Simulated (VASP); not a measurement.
# Cr (Cmce) in VASP: relaxation of cell and atoms with PBE

Aim: the relaxation of cell and atoms of Cr with PBE.

Everything below comes from runs of VASP 6.6.1. Logs are shortened: lines on timing, memory, paths and dates and some standing lists are left out, and cuts for length are marked.

## (1) The cell of the first run

It takes space group Cmce (No. 64, orthorhombic). Conventional cell: a = 4.977 Å, b = 3.289 Å, c = 6.709 Å, α = 90.00°, β = 90.00°, γ = 90.00°. Cr (site symmetry m) has 3 Cr at 1.85 to 2.43 Å within 2.5 Å.

## (2) Relaxation of cell and atoms, PBE

File INCAR:

```
SYSTEM = Cr
  PREC = Accurate
  ENCUT = 600
  EDIFF = 1E-6
  ISMEAR = 0
  SIGMA = 0.1
  LREAL = .False.
  LASPH = .True.
  NELM = 100
  ALGO = Normal
  ISIF = 3
  LWAVE = .False.
  LCHARG = .False.
  GGA = PE
  IBRION = 2
  NSW = 90
  EDIFFG = -0.04
```

File KPOINTS:

```
regular mesh
0
Gamma
  6 6 4
  0 0 0
```

File POSCAR:

```
Cr
1.0
    2.4883407319     -1.6446028683      0.0000000000
    2.4883407319      1.6446028683      0.0000000000
    0.0000000000      0.0000000000      6.7087449643
Cr
4
Direct
    0.8500000000      0.1500000000      0.1170000000
    0.6500000000      0.3500000000      0.6170000000
    0.1500000000      0.8500000000      0.8830000000
    0.3500000000      0.6500000000      0.3830000000
```

Potentials or basis: VASP PAW PBE potentials, release 64 (Cr_pv).

Started as:

```sh
$ cat potpaw_PBE.64/Cr_pv/POTCAR > POTCAR
$ mpirun -np 1 vasp_std > vasp.out
```

OUTCAR:

```text
SYSTEM = Cr
   PREC = Accurate
   ENCUT = 600
   EDIFF = 1E-6
   ISMEAR = 0
   LREAL = .False.
   LASPH = .True.
   NELM = 100
   ISIF = 3
   GGA = PE
   IBRION = 2
   NSW = 90
   EDIFFG = -0.04

 ion  position               nearest neighbor table
   1  0.850  0.150  0.117-   3 1.85   4 2.43   4 2.43   3 2.79   3 3.01   3 3.01   4 3.06   4 3.06

   2  0.650  0.350  0.617-   4 1.85   3 2.43   3 2.43   4 2.79   4 3.01   4 3.01   3 3.06   3 3.06

   3  0.150  0.850  0.883-   1 1.85   2 2.43   2 2.43   1 2.79   1 3.01   1 3.01   2 3.06   2 3.06

   4  0.350  0.650  0.383-   2 1.85   1 2.43   1 2.43   2 2.79   2 3.01   2 3.01   1 3.06   1 3.06

  LATTYP: Found a base centered orthorhombic cell.
 ALAT       =     3.2892057366
 B/A-ratio  =     1.5130344108
 C/A-ratio  =     2.0396246090

  Lattice vectors:

 A1 = (  -2.4883407319,  -1.6446028683,   0.0000000000)
 A2 = (   2.4883407319,  -1.6446028683,   0.0000000000)
 A3 = (   0.0000000000,   0.0000000000,   6.7087449643)

Analysis of symmetry for initial positions (statically):
=====================================================================
 Subroutine PRICEL returns:
 Original cell was already a primitive cell.

 Routine SETGRP: Setting up the symmetry group for a
 base centered orthorhombic supercell.

 Subroutine GETGRP returns: Found  8 space group operations
 (whereof  4 operations were pure point group operations)
 out of a pool of  8 trial point group operations.

The static configuration has the point symmetry C_2h.
 The point group associated with its full space group is D_2h.

Analysis of symmetry for dynamics (positions and initial velocities):
=====================================================================
 Subroutine PRICEL returns:
 Original cell was already a primitive cell.

 Routine SETGRP: Setting up the symmetry group for a
 base centered orthorhombic supercell.

 Subroutine GETGRP returns: Found  8 space group operations
 (whereof  4 operations were pure point group operations)
 out of a pool of  8 trial point group operations.

The dynamic configuration has the point symmetry C_2h.
 The point group associated with its full space group is D_2h.

 Subroutine INISYM returns: Found  8 space group operations
 (whereof  4 operations are pure point group operations),
 and found     1 'primitive' translations

----------------------------------------------------------------------------------------

                                     Primitive cell

  volume of cell :      54.9088

  direct lattice vectors                    reciprocal lattice vectors
     2.488340732 -1.644602868  0.000000000     0.200937112 -0.304024765  0.000000000
     2.488340732  1.644602868  0.000000000     0.200937112  0.304024765  0.000000000
     0.000000000  0.000000000  6.708744964     0.000000000  0.000000000  0.149059177
[... 112 lines left out ...]
   LORBIT       =      0    0 simple, 1 ext, 2 COOP (PROOUT), +10 PAW based schemes
   GGA     = PE    functional components
   LHFCALC =     F    Hartree Fock is set to
   AEXX    =    0.0000 exact exchange contribution
   IVDW    =     0    specifies the selected vdW correction
   LEPSILON=     F    determine dielectric tensor
   LRPA    =     F    only Hartree local field effects (RPA)
 conjugate gradient relaxation of ions
 non-spin polarized calculation
 Gauss-broadening in eV      SIGMA  =   0.10
  energy-cutoff  :      600.00
  volume of cell :       54.91
 maximum number of plane-waves:      1872
   NGX = 11   NGY = 11   NGZ = 27

--------------------------------------- Ionic step        1  -------------------------------------------

 number of electron      47.9999996 magnetization

 Free energy of the ion-electron system (eV)
  ---------------------------------------------------
  ext. energy  EPLUGINS =         0.00000000
  ---------------------------------------------------
  free energy    TOTEN  =       -34.25647181 eV

  energy without entropy =      -34.21957823  energy(sigma->0) =      -34.23802502

------------------------ aborting loop because EDIFF is reached ----------------------------------------

  FORCE on cell =-STRESS in cart. coord.  units (eV):
  Direction    XX          YY          ZZ          XY          YZ          ZX
  --------------------------------------------------------------------------------------
  -------------------------------------------------------------------------------------
  Total      -11.0976051     -0.3134799      6.6994380      0.0000000      0.0000000      0.0000000
  in kB     -323.8155340     -9.1469887    195.4820054      0.0000000      0.0000000      0.0000000
  external PRESSURE =     -45.8268391 kB  Pullay stress =       0.0000000 kB
[... 25 lines left out ...]
--------------------------------------- Ionic step        2  -------------------------------------------

 number of electron      47.9999995 magnetization

 E-fermi :   9.6023     XC(G=0): -13.0378

 val. band max:        9.5987414264   @ k =   0.3333  -0.0000   0.0000
 cond. band min:       9.6471390590   @ k =   0.3333   0.1667   0.0000
 fundamental gap:      0.0483976326
 Fermi energy:         9.6022931484

 k-point     1 :       0.0000    0.0000    0.0000
  band No.  band energies     occupation
      1     -34.0474      2.00000
      2     -33.7686      2.00000
      3     -33.4747      2.00000
      4     -33.4728      2.00000
      5     -33.4148      2.00000
      6     -33.3070      2.00000
[... 804 lines left out ...]
  FREE ENERGIE OF THE ION-ELECTRON SYSTEM (eV)
  ---------------------------------------------------
  free  energy   TOTEN  =       -36.7747980577 eV

  energy  without entropy=      -36.7439752535  energy(sigma->0) =      -36.75938666

[... ionic steps 4 to 15 ...]

--------------------------------------- Ionic step       16  -------------------------------------------

 number of electron      47.9999982 magnetization

------------------------ aborting loop because EDIFF is reached ----------------------------------------
[... 71 lines left out ...]
--------------------------------------- Ionic step       18  -------------------------------------------

 number of electron      47.9999971 magnetization

 Free energy of the ion-electron system (eV)
  ---------------------------------------------------
  ext. energy  EPLUGINS =         0.00000000
  ---------------------------------------------------
  free energy    TOTEN  =       -38.16833035 eV

  energy without entropy =      -38.15402442  energy(sigma->0) =      -38.16117738

 E-fermi :  11.1031     XC(G=0): -13.7028

 val. band max:       11.0723561101   @ k =  -0.3333   0.3333   0.2500
 cond. band min:      11.1076795777   @ k =   0.3333   0.3333   0.0000
 fundamental gap:      0.0353234676
 Fermi energy:        11.1031439004

 k-point     1 :       0.0000    0.0000    0.0000
  band No.  band energies     occupation
      1     -32.5911      2.00000
      2     -32.1438      2.00000
      3     -32.1412      2.00000
      4     -31.9377      2.00000
      5     -31.7980      2.00000
      6     -31.7968      2.00000
[... 766 lines left out ...]
  FREE ENERGIE OF THE ION-ELECTRON SYSTEM (eV)
  ---------------------------------------------------
  free  energy   TOTEN  =       -38.1683303492 eV

  energy  without entropy=      -38.1540244189  energy(sigma->0) =      -38.16117738

 reached required accuracy - stopping structural energy minimisation
```

CONTCAR:

```text
Cr
   1.00000000000000
     2.0044781829286196   -1.4193010984517669    0.0000000000000000
     2.0044781829286196    1.4193010984517669   -0.0000000000000000
     0.0000000000000000   -0.0000000000000000    8.0771676330070026
  Cr
     4
Direct
     0.7487005269254852    0.2512994730745150    0.1249308192198580
     0.7512994730745149    0.2487005269254851    0.6249308192198578
     0.2512994730745150    0.7487005269254852    0.8750691807801422
     0.2487005269254851    0.7512994730745148    0.3750691807801420

  0.00000000E+00  0.00000000E+00  0.00000000E+00
  0.00000000E+00  0.00000000E+00  0.00000000E+00
  0.00000000E+00  0.00000000E+00  0.00000000E+00
  0.00000000E+00  0.00000000E+00  0.00000000E+00
```

It took 12 min on 1 thread of Intel Xeon Platinum 8375C at 2.90GHz (Ice Lake), shared host; peak memory 0.21 GiB.

What came out:

```
Free energy                            : -38.1683 eV
Relaxed volume                         : 11.49 Å³/atom
Relaxed cell                           : a = 2.456 Å, b = 2.456 Å, c = 8.077 Å, α = 90.00°, β = 90.00°, γ = 70.60°
Space group after relaxing (to 0.05 Å) : Im-3m (No. 229)
Energy gained by relaxing              : 978.0 meV/atom
Ionic steps                            : 18
Pressure after relaxing                : 0.0 GPa
Largest force after relaxing           : 0.020 eV/Å
```

Forces on the atoms (eV/Å):
```
Cr   0.000 -0.015  0.013
Cr   0.000  0.015  0.013
Cr   0.000  0.015 -0.013
Cr   0.000 -0.015 -0.013
```

Stress tensor (GPa, compression positive):
```
-0.16  0.00  0.00
 0.00  0.19  0.00
 0.00  0.00  0.10
```

The path:
| step | energy change (eV) | largest force (eV/Å) | pressure (GPa) | volume (Å³) |
| --- | --- | --- | --- | --- |
| 1 | 0.0000 | 2.4903 | -4.58 | 54.91 |
| 2 | -2.2666 | 0.8882 | -13.61 | 51.21 |
| 3 | -2.5183 | 1.4712 | -7.40 | 49.37 |
| 4 | -3.4280 | 1.1894 | 18.47 | 43.59 |
| 5 | -3.4272 | 1.1653 | 19.51 | 43.43 |
| 6 | -3.6882 | 0.3624 | 6.08 | 45.19 |
| 7 | -3.7327 | 0.3389 | 8.71 | 44.71 |
| 8 | -3.8305 | 0.3159 | -2.72 | 46.55 |
| 9 | -3.8307 | 0.3157 | -3.04 | 46.62 |
| 10 | -3.8639 | 0.2892 | -1.24 | 46.25 |
| 11 | -3.8755 | 0.2663 | 0.79 | 45.89 |
| 12 | -3.8756 | 0.2645 | 1.11 | 45.85 |
| 13 | -3.8860 | 0.2203 | -0.24 | 46.06 |
| 14 | -3.8928 | 0.1577 | -2.19 | 46.40 |
| 15 | -3.9003 | 0.1263 | -1.27 | 46.22 |
| 16 | -3.9087 | 0.0533 | 1.49 | 45.72 |
| 17 | -3.9117 | 0.0219 | 0.35 | 45.91 |
| 18 | -3.9119 | 0.0200 | 0.04 | 45.96 |

Final structure:
```yaml
crystal:
  lattice:
    - [2.00448, -1.41930, 0.00000]
    - [2.00448, 1.41930, 0.00000]
    - [0.00000, 0.00000, 8.07717]
  atoms:
    - { symbol: Cr, position: [0.74870, 0.25130, 0.12493] }
    - { symbol: Cr, position: [0.75130, 0.24870, 0.62493] }
    - { symbol: Cr, position: [0.25130, 0.74870, 0.87507] }
    - { symbol: Cr, position: [0.24870, 0.75130, 0.37507] }
```

Caveat: the k points lie up to 0.45 Å⁻¹ apart in the final cell; the volume moved by over 15 % at a fixed basis, so the end points are rough; the bands computed are all filled at some k points, so no gap is given; the run has no spin polarisation.

A closer look at the VASP input:

The output of the VASP run above holds a warning:

```
Your highest band is occupied at some k-points! Unless you are
performing a calculation for an insulator or semiconductor, without
unoccupied bands, you have included TOO FEW BANDS!! Please increase
the parameter NBANDS in file INCAR to ensure that the highest band
is unoccupied at all k-points. It is always recommended to include
a few unoccupied bands to accelerate the convergence of
molecular-dynamics runs (even for insulators or semiconductors),
since the presence of unoccupied bands improves wavefunction
prediction and helps to suppress 'band-crossings'.
```

With 28 bands the highest one wasn't always empty. A run without an empty band can't tell whether further states should be occupied, and if they should, its results are off.

So the calculation was run again with this line in the INCAR, all else as before:

```
NBANDS = 40
```

The warning no longer appears.

|  | first run | second run |
| --- | --- | --- |
| energy per atom, σ → 0 (eV) | -9.5403 | -9.5403 |
| relaxed volume per atom (Å³) | 11.49 | 11.49 |
| relaxed length of the first cell vector (Å) | 2.456 | 2.456 |
| relaxed length of the third cell vector (Å) | 8.077 | 8.080 |

Here the values hardly move, which could only be known by checking.

Both runs used VASP 6.6.1, the later one in a build with local bug fixes. The second took 6.2 min on one core of an Intel Xeon 6975P-C, on a shared host.
